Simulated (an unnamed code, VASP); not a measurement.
# SiO2 in two plane-wave programs, part 3 of 3

Aim: how closely do two programs agree when they are given the same cell, functional and k mesh? The cell is taken from a series of runs on this material, whose earlier steps may have relaxed, scaled, displaced or heated it; both programs get it as it stands.

VASP 6.6.1 and the unnamed code.

So far: VASP: zone-centre phonons, PBEsol, pair 1; the unnamed code: zone-centre phonons, PBEsol, pair 1; Side by side; VASP: zone-centre phonons, PBEsol, pair 2; the unnamed code: zone-centre phonons, PBEsol, pair 2; Comparison.

**8. VASP: zone-centre phonons, PBEsol, pair 3**

Level of this step: PBEsol; plane waves and PAW (Si, O) (VASP).

Second derivatives magnify differences that forces hide, and they need a tight electronic threshold.

INCAR reads:

```
SYSTEM = SiO2
PREC = Accurate
ENCUT = 600
EDIFF = 1E-08
NELM = 120
ISMEAR = 0
SIGMA = 0.01
LREAL = .FALSE.
ALGO = Normal
GGA = PS
NBANDS = 14
LORBIT = 11
LWAVE = .FALSE.
LCHARG = .FALSE.
ISIF = 2
LDIPOL = .TRUE.
IDIPOL = 3
DIPOL = 0.5 0.5 0.353
LVHAR = .TRUE.
IBRION = 8
LASPH = .TRUE.
GGA_COMPAT = .FALSE.
EFERMI = MIDGAP
NELMDL = -8
KPAR = 2
```

POSCAR reads:

```
SiO2
1.0
    2.7586710601      0.0000000000      0.0000000000
   -1.3793355300      2.3890792188      0.0000000000
    0.0000000000      0.0000000000     28.3080000000
Si O
1 2
Direct
    0.0000000000      0.0000000000      0.3532570298
    0.3333333333      0.6666666667      0.3846831578
    0.6666666667      0.3333333333      0.3218309018
```

KPOINTS reads:

```
Automatic mesh
0
Gamma
12 12 1
0 0 0
```

PAW data sets: Si and O (PBE family, release 64).

Command:

```console
$ mpirun -np 2 vasp_std
```

Numbers of over 12 decimals in the logs are rounded to 6 here.

What it wrote:

```text
[... set-up lines as in an earlier step ...]
 entering main loop
       N       E                     dE             d eps       ncg     rms          rms(c)
DAV:   1     0.182773425722E+03    0.18277E+03   -0.61029E+03   532   0.927E+02
DAV:   2    -0.573641268279E+01   -0.18851E+03   -0.16535E+03   948   0.204E+02
DAV:   3    -0.255578575093E+02   -0.19821E+02   -0.19688E+02   718   0.964E+01
DAV:   4    -0.259111026929E+02   -0.35325E+00   -0.35275E+00   682   0.148E+01
[...]
DAV:  25    -0.239054364944E+02   -0.13285E-06   -0.43550E-10   542   0.135E-04    0.165E-05
DAV:  26    -0.239054365729E+02   -0.78491E-07   -0.43068E-10   488   0.106E-04    0.230E-05
DAV:  27    -0.239054365822E+02   -0.93553E-08   -0.42221E-11   542   0.640E-05
   1 F= -.23905437E+02 E0= -.23905437E+02  d E =0.000000E+00
 Linear response reoptimize wavefunctions to high precision
DAV:   1    -0.239054365881E+02   -0.59323E-08    0.38326E-11   452   0.330E-05
DAV:   2    -0.239054365882E+02   -0.10914E-10    0.69869E-11   590   0.111E-05
 Linear response DOF=           4
 Linear response progress:
[...]
RMM:  12    -0.351358282005E+00   -0.30355E-07    0.40192E-08  4224   0.798E-05    0.304E-07
RMM:  13    -0.351358279742E+00    0.22625E-08    0.11963E-07  3992   0.787E-05    0.170E-07
RMM:  14    -0.351358282222E+00   -0.24800E-08    0.40081E-08  3950   0.788E-05    0.958E-08
 first order change of Fermi-energy  -0.27783E-04
 force on displaced ion       2 direction 1 : -12.123   0.000   0.000
 Linear response progress:
  Degree of freedom:   4/  4
       N       E                     dE             d eps       ncg     rms          rms(c)
RMM:   1    -0.428186382492E+00   -0.42819E+00    0.21060E-01  1360   0.449E+00
RMM:   2    -0.397448050335E+00    0.30738E-01   -0.18215E-02  1034   0.100E+00    0.254E-01
RMM:   3    -0.397910464268E+00   -0.46241E-03   -0.36856E-03  1011   0.382E-01    0.109E-01
RMM:   4    -0.398455552172E+00   -0.54509E-03   -0.26352E-04  1067   0.107E-01    0.544E-02
[...]
RMM:  22    -0.399014409570E+00   -0.50246E-07   -0.14391E-09  1058   0.895E-05    0.290E-07
RMM:  23    -0.399014419715E+00   -0.10145E-07   -0.39074E-09  1044   0.875E-05    0.348E-07
RMM:  24    -0.399014422949E+00   -0.32341E-08    0.17455E-08  1017   0.869E-05    0.262E-07
 first order change of Fermi-energy  -0.26745E+01
 force on displaced ion       2 direction 3 :   0.000  -0.000 -28.965
 Linear response finished
```

OUTCAR, selected parts (step 8):

```text
  Total       -2.8760563     -2.8760563     -0.0397440     -0.0000000     -0.0000000      0.0000000
  in kB      -24.6983712    -24.6983712     -0.3413049     -0.0000000     -0.0000000      0.0000000
  external PRESSURE =     -16.5793491 kB  Pullay stress =       0.0000000 kB

 POSITION                                       TOTAL-FORCE (eV/Angst)
 -----------------------------------------------------------------------------------
      0.00000      0.00000     10.00000         0.000000      0.000000      0.000000
     -0.00000      1.59272     10.88961         0.000000     -0.000000      0.026447
      1.37934      0.79636      9.11039        -0.000000      0.000000     -0.026447
 -----------------------------------------------------------------------------------
    total drift:                               -0.000000      0.000000     -0.000029

[... 2 further parts left out ...]
```

**9. The unnamed code: zone-centre phonons, PBEsol, pair 3**

The same cell, functional and mesh now go to the unnamed code, which takes its cutoff from its data sets.

The cell is taken from a series of runs on this material, whose earlier steps may have relaxed, scaled, displaced or heated it; both programs get it as it stands.

input.yaml reads:

```yaml
crystal:
  lattice:
    - [2.7586710601, 0.0, 0.0]
    - [-1.37933553, 2.3890792188, 0.0]
    - [0.0, 0.0, 28.308]
  atoms:
    - { symbol: Si, position: [0.0, 0.0, 0.3532570298] }
    - { symbol: O, position: [0.3333333333, 0.6666666667, 0.3846831578] }
    - { symbol: O, position: [0.6666666667, 0.3333333333, 0.3218309018] }
  periodic: [true, true, false]
kpoints:
  mp_grid: { grid: [12, 12, 1] }
hamiltonian:
  xc: pbesol
  pseudopotentials: { kind: paw, paw: { folder: soft_1 }, xc_functional: pbe }
scf:
  occupations: { method: fixed }
output:
  eigenvalues: true
phonons:
  method: dfpt
```

Command:

```console
$ dft run input.yaml --threads 4 --pin off --max-ram 16384MiB --backend cpu --events-out ev --progress --plain --runs-dir out
```

What it wrote:

```text
[...]
Crystal: 3 atoms, lattice volume = 186.569 Å³
Basis set: ecut = 420 eV, 3641 PW (Γ), exchange–correlation on 40×40×384 points (8 copies of the dense FFT grid, shifted against one another)
Bands: 12, of which v1, the nominal top of the filled ones, is band 8 counted from 1 (7 counted from 0)
Symmetry: 12 space group operations
[...]
k-point 42: bands = [... 4 lower, -13.4265, -11.7797, -9.9993, -8.9700, 0.6482, 2.8264, 3.4715, 4.6273]
  ° read free of the cell's end (the report's vacuum.weakly_bound_levels)
[...]
ASR residual: 3.219e-4 → 0.000e0 eV/Å²; symmetrization residual: 7.169e-6 eV/Å²
[...]
ASR residual per site (eV/Å²): 9.16e-5 3.22e-4 3.21e-4
  Γ frequencies (cm⁻¹): 0.00 0.00 0.00 508.39 508.39 531.31 531.31 654.15 895.27
[...]
[key lines of the parts left out:]
SCF converged after 10 iterations
Free energy (F): -1745.853884 eV
Fermi energy:    -8.782806 eV
```

Run time: 16 s. Hardware: 4 threads of Arm Neoverse V1, shared host; peak memory 0.68 GiB.

**10. Side by side**

Both answers:

| quantity | unnamed code | VASP | difference |
| --- | --- | --- | --- |
| frequency 1 of the sorted lists (cm⁻¹) | 0.0 | -136.3 | +136.3 |

That frequency is where the two lists differ most. Here are all the zone-centre modes by rising frequency (cm⁻¹; imaginary ones negative). Three are rigid translations and should lie at zero:

| program | modes |
| --- | --- |
| unnamed code | 0.0, 0.0, 0.0, 508.4, 508.4, 531.3, 531.3, 654.1, 895.3 |
| VASP | -136.3, -0.1, -0.1, 517.3, 517.3, 535.7, 535.7, 654.1, 963.9 |

Not compared: the zone-centre modes one by one (VASP has an acoustic mode far from zero). Where the cell holds vacuum, a pressure given here is an average over it and none of the material.

**11. Results**

```
difference in frequency 1 of the sorted lists (zone-centre phonons, PBEsol, pair 1) : 137 cm⁻¹
difference in frequency 1 of the sorted lists (zone-centre phonons, PBEsol, pair 2) : 137 cm⁻¹
difference in frequency 1 of the sorted lists (zone-centre phonons, PBEsol, pair 3) : 136 cm⁻¹
```

The difference in frequency 1 of the sorted lists is 137 cm⁻¹ (zone-centre phonons, PBEsol, pair 1). What causes the difference of the zone-centre phonons, PBEsol, pair 1 pair stays open here. What causes the difference of the zone-centre phonons, PBEsol, pair 2 pair stays open here. What causes the difference of the zone-centre phonons, PBEsol, pair 3 pair stays open here. 2 further pairs of this series are not shown here. Such differences can come from data sets, numerical settings and the points named under the comparisons, not from the functional's error against experiment.

**Going back: the dipole correction in a response run**

Steps 2 and 5, named below, aren't in this part.

The input of VASP's phonon run in step 5 combines linear response (IBRION = 8) with the dipole correction (LDIPOL). VASP doesn't warn of that, but in this version the combination can spoil the modes that move atoms along the normal. The modes show it: a free slab can be moved in any direction at no cost, so three of them must be zero, yet only two lie within 10 cm⁻¹ of zero.

The rerun leaves the dipole correction out. Changes to INCAR:

```diff
-LDIPOL = .TRUE.
-IDIPOL = 3
-DIPOL = 0.5 0.5 0.353
-LVHAR = .TRUE.
-KPAR = 2
+KPAR = 4
```

KPAR shares the k points among the ranks. The runs of the test:

| run | LDIPOL |
| --- | --- |
| first run | on |
| rerun | off |
| finite displacements | on |

The modes in cm⁻¹, with imaginary ones negative and each column sorted, so that a row need not be the same vibration throughout:

| no. | first run | rerun | finite displacements |
| --- | --- | --- | --- |
| 1 | -137.4 | -0.1 | -0.1 |
| 2 | -0.1 | -0.1 | -0.1 |
| 3 | -0.1 | 0.0 | 0.0 |
| 4 | 462.4 | 460.6 | 461.0 |
| 5 | 516.3 | 516.2 | 516.4 |
| 6 | 554.8 | 554.8 | 554.9 |
| 7 | 585.7 | 585.7 | 585.8 |
| 8 | 663.2 | 660.9 | 660.8 |
| 9 | 977.4 | 899.3 | 906.4 |

Finite displacements (IBRION = 6) are an independent check, and do work with the dipole correction. Row by row, the rerun and that check differ by at most 7.1 cm⁻¹. The first run was on 2 MPI ranks of AMD EPYC 9R45 (Zen 5), shared host. The new runs used another build of VASP 6.6.1, on 4 MPI ranks of AMD EPYC (Zen 3) in a virtual machine, shared host.

Other runs of this study shared this setting, and were rerun too (modes are numbered from the lowest):

| run | quantity | first | rerun |
| --- | --- | --- | --- |
| PBEsol phonon run, first cell vector 2.812 Å (step 2) | mode 1 (cm⁻¹) | -137.2 | -0.1 |
|  | mode 9 (cm⁻¹) | 978.3 | 900.7 |
| PBEsol phonon run, first cell vector 2.759 Å (step 8) | mode 1 (cm⁻¹) | -136.3 | -0.1 |
|  | mode 9 (cm⁻¹) | 963.9 | 884.8 |

Row by row, the first run and the rerun differ most at no. 1 (-137.4 against -0.1 cm⁻¹) and no. 9 (977.4 against 899.3 cm⁻¹). These values supersede the first ones. Other numbers and conclusions above still rest on the first settings, and may be off too.

[Lines on the potential files, build, host, timing and source positions are cut from VASP's logs without a mark.]

[Logs are printed without paths, hosts, clocks, repeated set-up lines and the standing remarks that a program may print on its own settings, such as how far it seeks lower states.]

[Hosts, paths, dates, database ids (printed as entryN), source tags and the programs' standing remarks are cut or masked in the printed files.]

[VASP runs that did not converge can be left out without a line of their own.]
